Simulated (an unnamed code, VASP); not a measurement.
# GeCl: VASP beside the unnamed code, part 2 of 2

Wanted: the spread between two codes on one cell, functional and k mesh. Of the first pair: The structure shown is the start of the unnamed-code relaxation below; VASP solves that cell, so the two are compared at the walk's first step.

VASP 6.6.1 and the unnamed code.

So far. Step 4 (Differences): The forces differ by 16 meV/Å r.m.s., which is 5.4 % of the r.m.s. force of 0.301 eV/Å (both taken over all components). Where the cell holds vacuum, a pressure given here is an average over it and none of the material.

**6. VASP: single point, PBEsol, relaxed cell, pair 2**

Level of this step: PBEsol; plane waves and PAW (Cl, Ge_d) (VASP).

The same cell, functional, mesh and smearing now go to VASP, with its own data sets.

Input file INCAR:

```
SYSTEM = GeCl
PREC = Accurate
ENCUT = 410
EDIFF = 1E-06
NELM = 120
ISMEAR = 0
SIGMA = 0.01
LREAL = .FALSE.
ALGO = Normal
GGA = PS
NBANDS = 27
LORBIT = 11
LWAVE = .FALSE.
LCHARG = .FALSE.
ISIF = 2
LDIPOL = .TRUE.
IDIPOL = 3
DIPOL = 0.5 0.5 0.266
LVHAR = .TRUE.
LASPH = .TRUE.
GGA_COMPAT = .FALSE.
EFERMI = MIDGAP
NELMDL = -8
KPAR = 2
```

Input file POSCAR:

```
GeCl
1.0
    4.1237677990      0.0000000000      0.0000000000
   -2.0618838995      3.5712876732      0.0000000000
    0.0000000000      0.0000000000     34.2338674142
Cl Ge
2 2
Direct
    0.0000000000      0.0000000000      0.1928338953
    0.3333333333      0.6666666667      0.3392985039
    0.0000000000      0.0000000000      0.2560535700
    0.3333333333      0.6666666667      0.2760788292
```

Input file KPOINTS:

```
Automatic mesh
0
Gamma
9 9 1
0 0 0
```

PAW data sets: Cl and Ge_d (PBE family, release 64).

Started as:

```console
mpirun -np 2 vasp_std
```

Some long numbers in the logs are rounded to 6 decimals here.

What it wrote:

```text
[banner, memory and clock lines left out]
running    2 mpi-ranks, on    1 nodes
[...]
[... a notice as in an earlier step ...]

 LDA part: xc-table for (Slater+PW92), standard interpolation
 POSCAR, INCAR and KPOINTS ok, starting setup
[...]
entering main loop
       N       E                     dE             d eps       ncg     rms          rms(c)
DAV:   1     0.320412332526E+03    0.32041E+03   -0.17297E+04   744   0.132E+03
DAV:   2     0.394617704061E+02   -0.28095E+03   -0.27417E+03   913   0.278E+02
DAV:   3    -0.144055301899E+02   -0.53867E+02   -0.53663E+02   883   0.136E+02
DAV:   4    -0.162189092563E+02   -0.18134E+01   -0.18064E+01   853   0.347E+01
[...]
DAV:  23    -0.159529418111E+02   -0.26036E-05   -0.51638E-08   599   0.116E-03    0.185E-04
DAV:  24    -0.159529432994E+02   -0.14883E-05   -0.36488E-08   582   0.881E-04    0.110E-04
DAV:  25    -0.159529442307E+02   -0.93129E-06   -0.29099E-08   584   0.733E-04
   1 F= -.15952944E+02 E0= -.15952944E+02  d E =-.371698E-48
```

From OUTCAR (step 6):

```text
  Total       -0.1537506     -0.1537506     -0.3407556      0.0000000      0.0000000     -0.0000000
  in kB       -0.4885987     -0.4885987     -1.0828756      0.0000000      0.0000000     -0.0000000
  external PRESSURE =      -0.6866910 kB  Pullay stress =       0.0000000 kB

 POSITION                                       TOTAL-FORCE (eV/Angst)
 -----------------------------------------------------------------------------------
      0.00000      0.00000      6.60145        -0.000000      0.000000      0.043863
     -0.00000      2.38086     11.61550        -0.000000      0.000000     -0.043863
      0.00000      0.00000      8.76570        -0.000000      0.000000     -0.034774
     -0.00000      2.38086      9.45125         0.000000      0.000000      0.034774
 -----------------------------------------------------------------------------------
    total drift:                                0.000006     -0.000002     -0.000452

  FREE ENERGIE OF THE ION-ELECTRON SYSTEM (eV)
  ---------------------------------------------------
  free  energy   TOTEN  =       -15.9529442307 eV

  energy  without entropy=      -15.9529442307  energy(sigma->0) =      -15.95294423

[... 3 further parts left out ...]
[key lines of the parts left out:]
E-fermi :  -4.3077
```

The run ends at a pressure of -0.07 GPa, with forces up to 0.044 eV/Å.

**7. Side by side**

What differs besides the data sets and the points named for the pairs above, as far as they apply: the cutoff is 420 eV in the unnamed code and 410 eV in VASP. Total energies have different zeros and are not compared.

Both answers:

```tsv
quantity	unnamed code	VASP	difference
gap on the k mesh (eV)	0.190	0.203	-0.013
```

Forces (eV/Å; atoms numbered as in POSCAR):

```tsv
atom	unnamed code x, y, z	VASP x, y, z
Cl1	0.000, 0.000, 0.003	0.000, 0.000, 0.044
Cl2	0.000, 0.000, -0.003	0.000, 0.000, -0.044
Ge3	0.000, 0.000, 0.003	0.000, 0.000, -0.035
Ge4	0.000, 0.000, -0.003	0.000, 0.000, 0.035
```

The forces differ by 23 meV/Å r.m.s., where the r.m.s. force is 0.002 eV/Å in the unnamed code and 0.023 eV/Å in VASP: the atoms lie near their places of rest in the unnamed code, so a percentage would say little (all taken over all components). A gap on the mesh is an upper bound, since the band edges may lie between its points. Where the cell holds vacuum, a pressure given here is an average over it and none of the material.

**8. The unnamed code: relaxation, PBEsol**

This run makes the geometry at which the two programs are then compared.

The structure compared here is the end of the unnamed-code relaxation.

Input file input.yaml:

```yaml
crystal:
  lattice:
    - [4.123767799, 0.0, 0.0]
    - [-2.0618838995, 3.5712876732, 0.0]
    - [0.0, 0.0, 34.2338674142]
  atoms:
    - { symbol: Cl, position: [0.0, 0.0, 0.1928338953] }
    - { symbol: Cl, position: [0.3333333333, 0.6666666667, 0.3392985039] }
    - { symbol: Ge, position: [0.0, 0.0, 0.25605357] }
    - { symbol: Ge, position: [0.3333333333, 0.6666666667, 0.2760788292] }
  periodic: [true, true, false]
kpoints:
  mp_grid: { grid: [9, 9, 1] }
hamiltonian:
  xc: pbesol
  pseudopotentials: { kind: paw, paw: { folder: soft_1 }, xc_functional: pbe }
scf:
  occupations: { method: gaussian, width: 0.01 }
output:
  forces: true
  stress: true
  eigenvalues: true
  write_density: true
  write_potential: true
  elf: true
  volumetric_format: npy
relax:
  adjacent_minimum: "off"
  f_tol: 0.001
  max_steps: 60
  cell: { stress_2d_tol: 0.002 }
```

Started as:

```console
dft run input.yaml --threads 4 --pin off --max-ram 16384MiB --backend cpu --events-out ev --progress --plain --runs-dir out
```

What it wrote:

```text
[...]
Crystal: 4 atoms, lattice volume = 504.168 Å³
Basis set: ecut = 420 eV, 9751 PW (Γ), exchange–correlation on 60×60×480 points (8 copies of the dense FFT grid, shifted against one another)
Bands: 26, of which v1, the nominal top of the filled ones, is band 21 counted from 1 (20 counted from 0)
Symmetry: 12 space group operations
[...]
k-points: 12 of 81
[...]
cell:  # Å, volume = 504.3674 Å³
    - [4.124585, 0, 0]
    - [-2.062292, 3.571995, 0]
    - [0, 0, 34.2338674142]
  atoms:
    - { symbol: Cl, position: [9.255671307359994e-18, -5.0877596427583457e-17, 0.192855] }
    - { symbol: Cl, position: [0.333333, 0.666667, 0.339277] }
    - { symbol: Ge, position: [9.255202634129505e-18, -5.0878533774044437e-17, 0.256072] }
    - { symbol: Ge, position: [0.333333, 0.666667, 0.276060] }
[key lines of the parts left out:]
SCF converged after 10 iterations
Free energy (F): -10630.694172 eV
Fermi energy:    -6.011603 eV
P = ½ c Tr σ = 0.0004 N/m
```

Run time: 22 s. Hardware: 4 threads of Arm Neoverse V1, shared host; peak memory 0.89 GiB.

**9. VASP: single point, PBEsol, relaxed cell, pair 3**

The same cell, functional, mesh and smearing now go to VASP, with its own data sets.

INCAR is that of step 6.

Input file POSCAR:

```
GeCl
1.0
    4.1245845282      0.0000000000      0.0000000000
   -2.0622922641      3.5719949815      0.0000000000
    0.0000000000      0.0000000000     34.2338674142
Cl Ge
2 2
Direct
    0.0000000000      0.0000000000      0.1928553909
    0.3333333333      0.6666666667      0.3392770083
    0.0000000000      0.0000000000      0.2560724233
    0.3333333333      0.6666666667      0.2760599759
```

KPOINTS is that of step 6.

Started as:

```console
mpirun -np 2 vasp_std
```

What it wrote:

```text
[... set-up lines as in an earlier step ...]
 entering main loop
       N       E                     dE             d eps       ncg     rms          rms(c)
DAV:   1     0.313656774404E+03    0.31366E+03   -0.17161E+04   744   0.128E+03
DAV:   2     0.382785465950E+02   -0.27538E+03   -0.27005E+03   924   0.272E+02
DAV:   3    -0.142493081606E+02   -0.52528E+02   -0.51983E+02   871   0.134E+02
DAV:   4    -0.162142759415E+02   -0.19650E+01   -0.19590E+01   850   0.348E+01
[...]
DAV:  23    -0.159529113826E+02   -0.24764E-05   -0.47614E-08   591   0.114E-03    0.166E-04
DAV:  24    -0.159529128580E+02   -0.14755E-05   -0.36082E-08   591   0.878E-04    0.120E-04
DAV:  25    -0.159529137746E+02   -0.91655E-06   -0.28589E-08   573   0.731E-04
   1 F= -.15952914E+02 E0= -.15952914E+02  d E =-.331173E-46
```

Hardware: 2 MPI ranks of Intel Xeon Platinum 8259CL at 2.50GHz (Skylake/Cascade Lake), shared host.

Parts of OUTCAR (step 9):

```text
  Total       -0.1589752     -0.1589752     -0.3217439      0.0000000      0.0000000     -0.0000000
  in kB       -0.5050020     -0.5050020     -1.0220542      0.0000000      0.0000000     -0.0000000
  external PRESSURE =      -0.6773527 kB  Pullay stress =       0.0000000 kB

 POSITION                                       TOTAL-FORCE (eV/Angst)
 -----------------------------------------------------------------------------------
      0.00000      0.00000      6.60219         0.000000      0.000000      0.040489
     -0.00000      2.38133     11.61476         0.000000      0.000000     -0.040489
      0.00000      0.00000      8.76635        -0.000000      0.000000     -0.037728
     -0.00000      2.38133      9.45060         0.000000      0.000000      0.037728
 -----------------------------------------------------------------------------------
    total drift:                                0.000006     -0.000002     -0.000415

  FREE ENERGIE OF THE ION-ELECTRON SYSTEM (eV)
  ---------------------------------------------------
  free  energy   TOTEN  =       -15.9529137746 eV

  energy  without entropy=      -15.9529137746  energy(sigma->0) =      -15.95291377

[... 1 part as in an earlier step ...]

[... 2 further parts left out ...]
[key lines of the parts left out:]
E-fermi :  -4.3129
```

The run ends at a pressure of -0.07 GPa, with forces up to 0.040 eV/Å.

**10. Comparison**

The two programs side by side:

```tsv
quantity	unnamed code	VASP	difference
gap on the k mesh (eV)	0.185	0.199	-0.013
```

Forces (eV/Å; atoms numbered as in POSCAR):

```tsv
atom	unnamed code x, y, z	VASP x, y, z
Cl1	0.000, 0.000, 0.000	0.000, 0.000, 0.040
Cl2	0.000, 0.000, 0.000	0.000, 0.000, -0.040
Ge3	0.000, 0.000, 0.000	0.000, 0.000, -0.038
Ge4	0.000, 0.000, 0.000	0.000, 0.000, 0.038
```

The forces differ by 23 meV/Å r.m.s., where the r.m.s. force is 0.000 eV/Å in the unnamed code and 0.023 eV/Å in VASP: the atoms lie near their places of rest in the unnamed code, so a percentage would say little (all taken over all components). A gap on the mesh is an upper bound, since the band edges may lie between its points. Where the cell holds vacuum, a pressure given here is an average over it and none of the material.

**11. What came out**

* r.m.s. force difference (single point, PBEsol, start cell, pair 1): 5.4 % of the r.m.s. force
* r.m.s. force difference (single point, PBEsol, relaxed cell, pair 2): 23 meV/Å
* r.m.s. force difference (single point, PBEsol, relaxed cell, pair 3): 23 meV/Å

In words: The r.m.s. force difference is 23 meV/Å (single point, PBEsol, relaxed cell, pair 3), beyond the 12 meV/Å picked in this series as the mark of a large difference. What causes the difference of the single point, PBEsol, start cell, pair 1 pair stays open here. What causes the difference of the single point, PBEsol, relaxed cell, pair 2 pair stays open here. What causes the difference of the single point, PBEsol, relaxed cell, pair 3 pair stays open here. 2 further pairs of this series are not shown here. How closely two codes agree says nothing of how well the functional describes the real material.

[Lines on the potential files, build, host, timing and source positions are cut from VASP's logs without a mark.]

[Logs are printed without paths, hosts, clocks, repeated set-up lines and the standing remarks that a program may print on its own settings, such as how far it seeks lower states.]

[Hosts, paths, dates, database ids (printed as entryN), source tags and the programs' standing remarks are cut or masked in the printed files.]

[VASP runs that did not converge can be left out without a line of their own.]
